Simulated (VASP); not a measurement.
# How thick must a slab of Ru(0001) be?, part 2 of 7

How many layers does a slab of Ru(0001) need before surface energy, work function and relaxation settle?

VASP 6.6.1; PBE; plane waves and PAW (Ru).

So far. Step 3 (The bulk reference, job self-consistent run, k-mesh …): The run ends at a pressure of -0.57 GPa.

## (4) Surface relaxation, layers 4

System of this step: Ru(0001). The cell holds 4 atoms: 4 Ru. Cell: a = 2.717 Å, b = 2.717 Å, c = 21.412 Å, α = 90.0°, β = 90.0°, γ = 60.0°. It derives from Ru. 4 layers of hcp Ru, cut at this functional's lattice. Vacuum lies along c.

All atoms relax at the fixed cell.

Input file INCAR:

```
SYSTEM = Ru
PREC = Normal
ENCUT = 320
EDIFF = 1E-06
NELM = 120
ISMEAR = 1
SIGMA = 0.15
LREAL = .FALSE.
ALGO = Fast
GGA = PE
NBANDS = 22
LASPH = .TRUE.
LORBIT = 11
LWAVE = .FALSE.
LCHARG = .FALSE.
KPAR = 4
IBRION = 2
NSW = 50
ISIF = 2
EDIFFG = -0.01
POTIM = 0.4
MAXMIX = 40
```

Input file POSCAR:

```
Ru
1.0
    2.7165857857      0.0000000000      0.0000000000
    1.3582928928      2.3526323020      0.0000000000
    0.0000000000      0.0000000000     21.4117631913
Ru
4
Direct
    0.6666666700      0.6666666700      0.3502747500
    0.0000000000      0.0000000000      0.4500915800
    0.6666666700      0.6666666700      0.5499084200
    0.0000000000      0.0000000000      0.6497252500
```

Input file KPOINTS:

```
Automatic mesh
0
Gamma
15 15 1
0 0 0
```

PAW data sets: Ru (PBE family, release 64).

Run with:

```
$ mpirun -np 4 vasp_std
```

The log of the run:

```text
[banner, memory and clock lines left out]
running    4 mpi-ranks, on    1 nodes
 distrk:  each k-point on    1 cores,    4 groups
 distr:  one band on    1 cores,    1 groups

 POSCAR found type information on POSCAR Ru
 POSCAR found :  1 types and       4 ions
 LDA part: xc-table for (Slater+PW92), standard interpolation
 POSCAR, INCAR and KPOINTS ok, starting setup
 FFT: planning ... GRIDC
 FFT: planning ... GRID_SOFT
 FFT: planning ... GRID
 WAVECAR not read
 entering main loop
       N       E                     dE             d eps       ncg     rms          rms(c)
DAV:   1     0.140446774997E+03    0.14045E+03   -0.10740E+04  1206   0.839E+02
DAV:   2    -0.290062642198E+02   -0.16945E+03   -0.15522E+03  1422   0.218E+02
DAV:   3    -0.372411650561E+02   -0.82349E+01   -0.77636E+01  1564   0.462E+01
DAV:   4    -0.375649358197E+02   -0.32377E+00   -0.31825E+00  1474   0.873E+00
DAV:   5    -0.375761865349E+02   -0.11251E-01   -0.11232E-01  1646   0.149E+00    0.213E+01
RMM:   6    -0.358373998184E+02    0.17388E+01   -0.62213E+00  1211   0.165E+01    0.920E+00
RMM:   7    -0.459222995334E+02   -0.10085E+02   -0.19890E+01  1414   0.204E+01    0.278E+01
RMM:   8    -0.348917717934E+02    0.11031E+02   -0.59765E+00  1237   0.124E+01    0.378E+00
RMM:   9    -0.348591103023E+02    0.32661E-01   -0.19529E+00  1320   0.465E+00    0.156E+00
RMM:  10    -0.348567421889E+02    0.23681E-02   -0.18253E-01  1319   0.172E+00    0.102E+00
RMM:  11    -0.348584983632E+02   -0.17562E-02   -0.44506E-02  1317   0.857E-01    0.563E-01
RMM:  12    -0.348572736420E+02    0.12247E-02   -0.11894E-02  1442   0.400E-01    0.295E-01
RMM:  13    -0.348558309355E+02    0.14427E-02   -0.57758E-03  1317   0.257E-01    0.143E-01
RMM:  14    -0.348558230374E+02    0.78982E-05   -0.14294E-03  1396   0.153E-01    0.469E-02
RMM:  15    -0.348558928991E+02   -0.69862E-04   -0.43377E-04  1389   0.855E-02    0.353E-02
RMM:  16    -0.348559250493E+02   -0.32150E-04   -0.11655E-04  1419   0.392E-02    0.309E-02
RMM:  17    -0.348559450108E+02   -0.19962E-04   -0.21642E-05  1251   0.191E-02    0.118E-02
RMM:  18    -0.348559649842E+02   -0.19973E-04   -0.10456E-05  1052   0.128E-02    0.389E-03
RMM:  19    -0.348559904116E+02   -0.25427E-04   -0.78464E-06   997   0.946E-03    0.809E-03
RMM:  20    -0.348560210228E+02   -0.30611E-04   -0.24326E-06   809   0.592E-03    0.390E-03
RMM:  21    -0.348560346906E+02   -0.13668E-04   -0.12160E-06   752   0.466E-03    0.135E-03
RMM:  22    -0.348560436306E+02   -0.89400E-05   -0.96756E-07   754   0.336E-03    0.559E-04
RMM:  23    -0.348560442038E+02   -0.57318E-06   -0.12733E-07   412   0.159E-03
   1 F= -.34856044E+02 E0= -.34855200E+02  d E =-.348560E+02
 curvature:   0.00 expect dE= 0.000E+00 dE for cont linesearch  0.000E+00
 trial: gam= 0.00000 g(F)=  0.551E-01 g(S)=  0.000E+00 ort = 0.000E+00 (trialstep = 0.100E+01)
 search vector abs. value=  0.551E-01
 bond charge predicted
       N       E                     dE             d eps       ncg     rms          rms(c)
DAV:   1    -0.348850668530E+02   -0.29023E-01   -0.75169E+00  1188   0.137E+01    0.544E-01
RMM:   2    -0.348952054741E+02   -0.10139E-01   -0.86689E-02  1206   0.214E+00    0.405E-01
RMM:   3    -0.348911199724E+02    0.40855E-02   -0.23062E-02  1246   0.974E-01    0.216E-01
RMM:   4    -0.348913360788E+02   -0.21611E-03   -0.95677E-03  1331   0.478E-01    0.655E-02
RMM:   5    -0.348913994234E+02   -0.63345E-04   -0.13260E-03  1345   0.199E-01    0.330E-02
RMM:   6    -0.348914656013E+02   -0.66178E-04   -0.35011E-04  1348   0.906E-02    0.332E-02
RMM:   7    -0.348914630456E+02    0.25557E-05   -0.93956E-05  1274   0.521E-02    0.931E-03
RMM:   8    -0.348914655326E+02   -0.24870E-05   -0.30989E-05  1432   0.247E-02    0.460E-03
RMM:   9    -0.348914658987E+02   -0.36605E-06   -0.35788E-06   888   0.758E-03
   2 F= -.34891466E+02 E0= -.34889524E+02  d E =-.354217E-01
[...]
3 F= -.34894243E+02 E0= -.34891676E+02  d E =-.381991E-01
[...]
4 F= -.34898624E+02 E0= -.34895994E+02  d E =-.438065E-02
[...]
5 F= -.34903516E+02 E0= -.34900919E+02  d E =-.927295E-02
[...]
6 F= -.34903513E+02 E0= -.34900910E+02  d E =-.926937E-02
 curvature:  -2.05 expect dE=-0.536E-04 dE for cont linesearch -0.678E-05
 ZBRENT: accuracy reached
 trial: gam=-0.03769 g(F)=  0.261E-04 g(S)=  0.000E+00 ort = 0.130E-03 (trialstep = 0.161E+01)
 search vector abs. value=  0.236E-04
 bond charge predicted
       N       E                     dE             d eps       ncg     rms          rms(c)
DAV:   1    -0.349035131101E+02   -0.12021E-05   -0.84469E-03  1230   0.460E-01    0.340E-02
RMM:   2    -0.349035228286E+02   -0.97185E-05   -0.10396E-04  1203   0.718E-02    0.330E-02
RMM:   3    -0.349035184642E+02    0.43644E-05   -0.18310E-05  1268   0.283E-02    0.300E-02
RMM:   4    -0.349035196748E+02   -0.12106E-05   -0.62549E-06  1050   0.138E-02    0.302E-02
RMM:   5    -0.349035187540E+02    0.92078E-06   -0.11351E-06   668   0.591E-03
   7 F= -.34903519E+02 E0= -.34900983E+02  d E =-.607294E-05
 trial-energy change:   -0.000006  1 .order   -0.000006   -0.000034    0.000022
 step:   0.9805(harm=  0.9805)  dis= 0.00047  next Energy=   -34.903523 (dE=-0.104E-04)
 reached required accuracy - stopping structural energy minimisation
```

It took 43 s on 4 MPI ranks of AMD EPYC 7R43, shared host; peak memory 0.54 GiB.

From OUTCAR (step 4):

```text
  LATTYP: Found a hexagonal cell.
 ALAT       =     2.7165857857
 C/A-ratio  =     7.8818652825

 Subroutine GETGRP returns: Found 12 space group operations
 (whereof  6 operations were pure point group operations)

The static configuration has the point symmetry C_3v.
 The point group associated with its full space group is D_3d.

 Found     27 irreducible k-points:

   k-points           NKPTS =     27   k-points in BZ     NKDIM =     27   number of bands    NBANDS=     22

   dimension x,y,z NGX =    12 NGY =   12 NGZ =   96
   dimension x,y,z NGXF=    24 NGYF=   24 NGZF=  192

   ENCUT  =  320.0 eV  23.52 Ry    4.85 a.u.   3.96  3.96 31.23*2*pi/ulx,y,z

   NELECT =      32.0000    total number of electrons

 E-fermi :   2.0266

 k-point     1 :       0.0000    0.0000    0.0000
  band No.  band energies     occupation
    ...
     13      -0.0298      2.00000
     14      -0.0297      2.00000
     15       0.3183      2.00000
     16       1.1507      2.00000
     17       1.1507      2.00000
     18       2.1332      0.07292
     19       2.1332      0.07291
     20       2.2005     -0.06948
     21       3.0301     -0.00000
     22       3.0303     -0.00000

 k-point     2 :       0.0667   -0.0000    0.0000
  band No.  band energies     occupation
    ...
     14       0.0725      2.00000
     15       0.3785      2.00000
     16       1.0680      2.00000
     17       1.1208      2.00000
     18       1.8208      2.06551
     19       2.0765      0.46961
     20       2.0977      0.28888
     21       2.4165     -0.00147
     22       3.0298     -0.00000

  Total       -3.1394587     -3.1394587     -0.1334872      0.0000000      0.0000000      0.0000000
  in kB      -36.7566097    -36.7566097     -1.5628612      0.0000000      0.0000000      0.0000000
  external PRESSURE =     -25.0253602 kB  Pullay stress =       0.0000000 kB

  energy-cutoff  :      320.00
  volume of cell :      136.85
      direct lattice vectors                 reciprocal lattice vectors
     2.716585786  0.000000000  0.000000000     0.368109119 -0.212527899  0.000000000
     1.358292893  2.352632302  0.000000000     0.000000000  0.425055798  0.000000000
     0.000000000  0.000000000 21.411763191     0.000000000  0.000000000  0.046703300

 POSITION                                       TOTAL-FORCE (eV/Angst)
 -----------------------------------------------------------------------------------
      2.71659      1.56842      7.56434        -0.000000      0.000000      0.007234
      0.00000      0.00000      9.63109         0.000000      0.000000     -0.007130
      2.71659      1.56842     11.78068        -0.000000     -0.000000      0.007130
      0.00000      0.00000     13.84742         0.000000     -0.000000     -0.007234
 -----------------------------------------------------------------------------------
    total drift:                               -0.000001     -0.000001     -0.000000

  FREE ENERGIE OF THE ION-ELECTRON SYSTEM (eV)
  ---------------------------------------------------
  free  energy   TOTEN  =       -34.9035187540 eV

  energy  without entropy=      -34.8959125948  energy(sigma->0) =      -34.90098337

 total charge
# of ion       s       p       d       tot
------------------------------------------
    1        0.609   0.604   6.541   7.753
    2        0.638   0.828   6.592   8.057
    3        0.638   0.828   6.592   8.057
    4        0.609   0.604   6.541   7.753
--------------------------------------------------
tot          2.493   2.863  26.265  31.621

[... 1 part as in an earlier step ...]

[... 7 further parts left out ...]
```

CONTCAR:

```
Ru
   1.00000000000000
     2.7165857857000000    0.0000000000000000    0.0000000000000000
     1.3582928928000000    2.3526323020000000    0.0000000000000000
     0.0000000000000000    0.0000000000000000   21.4117631913000004
  Ru
     4
Direct
     0.6666666699999979    0.6666666699999979    0.3532797275081503
     0.0000000000000000    0.0000000000000000    0.4498034821272562
     0.6666666699999979    0.6666666699999979    0.5501965178727437
     0.0000000000000000    0.0000000000000000    0.6467202724918497
```

The run keeps the 12 symmetry operations of its start, so it cannot find a distortion of lower symmetry.

The steps of the relaxation:

```csv
step,energy less that of the first step (eV),largest force (eV/Å)
1,0.0000,0.6519
2,-0.0354,0.2986
3,-0.0382,0.1860
4,-0.0426,0.1423
5,-0.0475,0.0111
6,-0.0475,0.0179
7,-0.0475,0.0072
```

The atoms that moved most (Å):

```
atom     dx     dy      dz  length
 Ru4  0.000  0.000  -0.064   0.064
 Ru1  0.000  0.000   0.064   0.064
 Ru3  0.000  0.000   0.006   0.006
 Ru2  0.000  0.000  -0.006   0.006
```

The relaxed structure:

```cif
data_structure
_symmetry_space_group_name_H-M 'P 1'
_symmetry_Int_Tables_number 1
_cell_length_a 2.7166
_cell_length_b 2.7166
_cell_length_c 21.4118
_cell_angle_alpha 90.000
_cell_angle_beta 90.000
_cell_angle_gamma 60.000
_cell_volume 136.85
loop_
_atom_site_label
_atom_site_type_symbol
_atom_site_fract_x
_atom_site_fract_y
_atom_site_fract_z
_atom_site_occupancy
Ru1 Ru 0.66667 0.66667 0.35328 1
Ru2 Ru 0.00000 0.00000 0.44980 1
Ru3 Ru 0.66667 0.66667 0.55020 1
Ru4 Ru 0.00000 0.00000 0.64672 1
```

Numbers from this step:

```
electronic cycles       : 74
electrons               : 32
free energy (TOTEN)     : -34.90 eV
energy at zero smearing : -34.90 eV
Fermi energy            : 2.027 eV
```

The run ended after 7 ionic steps, 0.047 eV below its first step, once the forces on the free atoms met EDIFFG = -0.01.

## (5) The vacuum level, layers 4

A static run writes the electrostatic potential without exchange and correlation (LVHAR), which is flat in the vacuum and gives the level to count from. The dipole correction cancels the field that unlike faces would set up across the vacuum.

Changes to INCAR since step 4:

```diff
@@ -16,7 +16,6 @@
 KPAR = 4
-IBRION = 2
-NSW = 50
-ISIF = 2
-EDIFFG = -0.01
-POTIM = 0.4
-MAXMIX = 40
+IDIPOL = 3
+LDIPOL = .TRUE.
+DIPOL = 0.5 0.5 0.5
+LVHAR = .TRUE.
+LVACPOTAV = .TRUE.
```

Input file POSCAR:

```
Ru
1.0
    2.7165857857      0.0000000000      0.0000000000
    1.3582928928      2.3526323020      0.0000000000
    0.0000000000      0.0000000000     21.4117631913
Ru
4
Direct
    0.6666666700      0.6666666700      0.3532797275
    0.0000000000      0.0000000000      0.4498034821
    0.6666666700      0.6666666700      0.5501965179
    0.0000000000      0.0000000000      0.6467202725
```

KPOINTS is that of step 4.

Run with:

```
$ mpirun -np 4 vasp_std
```

The log of the run:

```text
[... set-up lines as in an earlier step ...]
 entering main loop
       N       E                     dE             d eps       ncg     rms          rms(c)
DAV:   1     0.142204017542E+03    0.14220E+03   -0.10770E+04  1206   0.839E+02
DAV:   2    -0.289814209984E+02   -0.17119E+03   -0.15670E+03  1434   0.219E+02
DAV:   3    -0.373149991673E+02   -0.83336E+01   -0.79567E+01  1590   0.466E+01
DAV:   4    -0.376074773627E+02   -0.29248E+00   -0.28546E+00  1364   0.820E+00
DAV:   5    -0.376189511335E+02   -0.11474E-01   -0.11417E-01  1702   0.161E+00    0.222E+01
RMM:   6    -0.358632452640E+02    0.17557E+01   -0.59822E+00  1245   0.161E+01    0.950E+00
RMM:   7    -0.459511611403E+02   -0.10088E+02   -0.22368E+01  1597   0.212E+01    0.273E+01
RMM:   8    -0.349222692493E+02    0.11029E+02   -0.77185E+00  1333   0.129E+01    0.361E+00
RMM:   9    -0.349089861655E+02    0.13283E-01   -0.18655E+00  1397   0.463E+00    0.153E+00
RMM:  10    -0.349050552059E+02    0.39310E-02   -0.16358E-01  1399   0.170E+00    0.105E+00
RMM:  11    -0.349075341455E+02   -0.24789E-02   -0.47670E-02  1358   0.955E-01    0.513E-01
RMM:  12    -0.349054942498E+02    0.20399E-02   -0.12589E-02  1570   0.423E-01    0.333E-01
RMM:  13    -0.349033845813E+02    0.21097E-02   -0.63349E-03  1417   0.266E-01    0.157E-01
RMM:  14    -0.349033023118E+02    0.82270E-04   -0.19795E-03  1572   0.162E-01    0.460E-02
RMM:  15    -0.349033673733E+02   -0.65062E-04   -0.45396E-04  1550   0.853E-02    0.365E-02
RMM:  16    -0.349033925068E+02   -0.25133E-04   -0.12333E-04  1659   0.368E-02    0.350E-02
RMM:  17    -0.349034103438E+02   -0.17837E-04   -0.21971E-05  1315   0.207E-02    0.107E-02
RMM:  18    -0.349034364482E+02   -0.26104E-04   -0.13893E-05  1252   0.151E-02    0.398E-03
RMM:  19    -0.349034655631E+02   -0.29115E-04   -0.88982E-06  1042   0.911E-03    0.908E-03
RMM:  20    -0.349034911330E+02   -0.25570E-04   -0.14029E-06   742   0.494E-03    0.278E-03
RMM:  21    -0.349035074432E+02   -0.16310E-04   -0.11689E-06   723   0.463E-03    0.960E-04
RMM:  22    -0.349035164817E+02   -0.90385E-05   -0.86299E-07   687   0.283E-03    0.664E-04
RMM:  23    -0.349035172023E+02   -0.72066E-06   -0.14137E-07   286   0.137E-03
 -----------------------------------------------------------------------------
|                                                                             |
|           W    W    AA    RRRRR   N    N  II  N    N   GGGG   !!!           |
|           W    W   A  A   R    R  NN   N  II  NN   N  G    G  !!!           |
|           W    W  A    A  R    R  N N  N  II  N N  N  G       !!!           |
|           W WW W  AAAAAA  RRRRR   N  N N  II  N  N N  G  GGG   !            |
|           WW  WW  A    A  R   R   N   NN  II  N   NN  G    G                |
|           W    W  A    A  R    R  N    N  II  N    N   GGGG   !!!           |
|                                                                             |
|     Did not find any points to average over, which means that no vacuum     |
|     field-free region was found. Please increase the size of  your cell     |
|     in the dimension of the dipole correction to obtain accurate            |
|     workfunction values.                                                    |
|                                                                             |
 -----------------------------------------------------------------------------

   1 F= -.34903517E+02 E0= -.34900982E+02  d E =-.760627E-02
```

The job ended after 14 s (4 MPI ranks; peak memory 0.46 GiB).

OUTCAR, selected parts (step 5):

```text
   NELECT =      32.0000    total number of electrons

 dipolmoment           0.000000      0.000000      0.000000 electrons x Angstroem

 E-fermi :   2.0270

 k-point     1 :       0.0000    0.0000    0.0000
  band No.  band energies     occupation
    ...
     13      -0.0292      2.00000
     14      -0.0292      2.00000
     15       0.3177      2.00000
     16       1.1513      2.00000
     17       1.1513      2.00000
     18       2.1338      0.07190
     19       2.1338      0.07190
     20       2.2002     -0.06926
     21       3.0308     -0.00000
     22       3.3079     -0.00000

  Total       -3.2003196     -3.2003196     -0.2022153      0.0000000      0.0000000      0.0000000
  in kB      -37.4691661    -37.4691661     -2.3675256      0.0000000      0.0000000      0.0000000
  external PRESSURE =     -25.7686192 kB  Pullay stress =       0.0000000 kB

 POSITION                                       TOTAL-FORCE (eV/Angst)
 -----------------------------------------------------------------------------------
      2.71659      1.56842      7.56434         0.000000      0.000000      0.005702
      0.00000      0.00000      9.63109        -0.000000     -0.000000     -0.004859
      2.71659      1.56842     11.78068        -0.000000      0.000000      0.004859
      0.00000      0.00000     13.84742        -0.000000     -0.000000     -0.005702
 -----------------------------------------------------------------------------------
    total drift:                               -0.000001     -0.000001     -0.000000

  FREE ENERGIE OF THE ION-ELECTRON SYSTEM (eV)
  ---------------------------------------------------
  free  energy   TOTEN  =       -34.9035172023 eV

  energy  without entropy=      -34.8959109326  energy(sigma->0) =      -34.90098178

 vacuum level on the upper side and lower side of the slab         7.035         7.035

[... 8 parts as in an earlier step ...]

[... 9 further parts left out ...]
```

This step gave:

| Item | Value |
| --- | --- |
| electronic cycles | 23 |
| dipole moment | 0, 0, 0 e·Å |
| vacuum levels | 7.035, 7.035 eV |
| work functions of the upper and lower face | 5.008, 5.008 eV |

Zero at the Fermi level. Planar average of the electrostatic potential against height:

```
height (Å)  planar average of the electrostatic potential (eV)
       0.0                                                5.01
       0.5                                                5.01
       1.0                                                5.01
       1.5                                                5.01
       2.0                                                5.01
       2.5                                                5.01
       3.0                                                5.01
       3.5                                                5.01
       4.0                                                5.00
       4.5                                                4.98
       5.0                                                4.91
       5.5                                                4.66
       6.0                                                3.80
       6.5                                               0.701
       7.0                                               -11.7
       7.5                                               -21.1
       8.0                                               -15.5
       8.5                                               -3.36
       9.0                                               -10.5
       9.5                                               -21.2
      10.0                                               -17.4
      10.5                                               -4.23
      11.0                                               -6.33
      11.5                                               -19.2
      12.0                                               -20.2
      12.5                                               -8.07
      13.0                                               -4.80
      13.5                                               -17.5
      14.0                                               -20.4
      14.5                                               -9.11
      15.0                                                1.72
      15.5                                                4.04
      16.0                                                4.73
      16.5                                                4.93
      17.0                                                4.99
      17.5                                                5.00
      18.0                                                5.01
      18.5                                                5.01
      19.0                                                5.01
      19.5                                                5.01
      20.0                                                5.01
      20.5                                                5.01
      21.0                                                5.01
```

The vacuum level lies 5.01 eV above the Fermi level at the upper face; both faces agree, as the slab has next to no dipole.

The program found no field-free point at its default tolerance, but its printed level agrees with the flat part of the planar average.

[end of part 2 of 7]

[Lines on the potential files, build, host, timing and source positions are cut from VASP's logs without a mark.]

[Logs are printed without paths, hosts, clocks, repeated set-up lines and the standing remarks that a program may print on its own settings, such as how far it seeks lower states.]

[Hosts, paths, dates, database ids (printed as entryN), source tags and the programs' standing remarks are cut or masked in the printed files.]

[Runs that stopped without an error message from VASP are left out.]

[In band tables of VASP the shares of atoms and orbitals are scaled to a sum of 1 inside the atoms' spheres.]
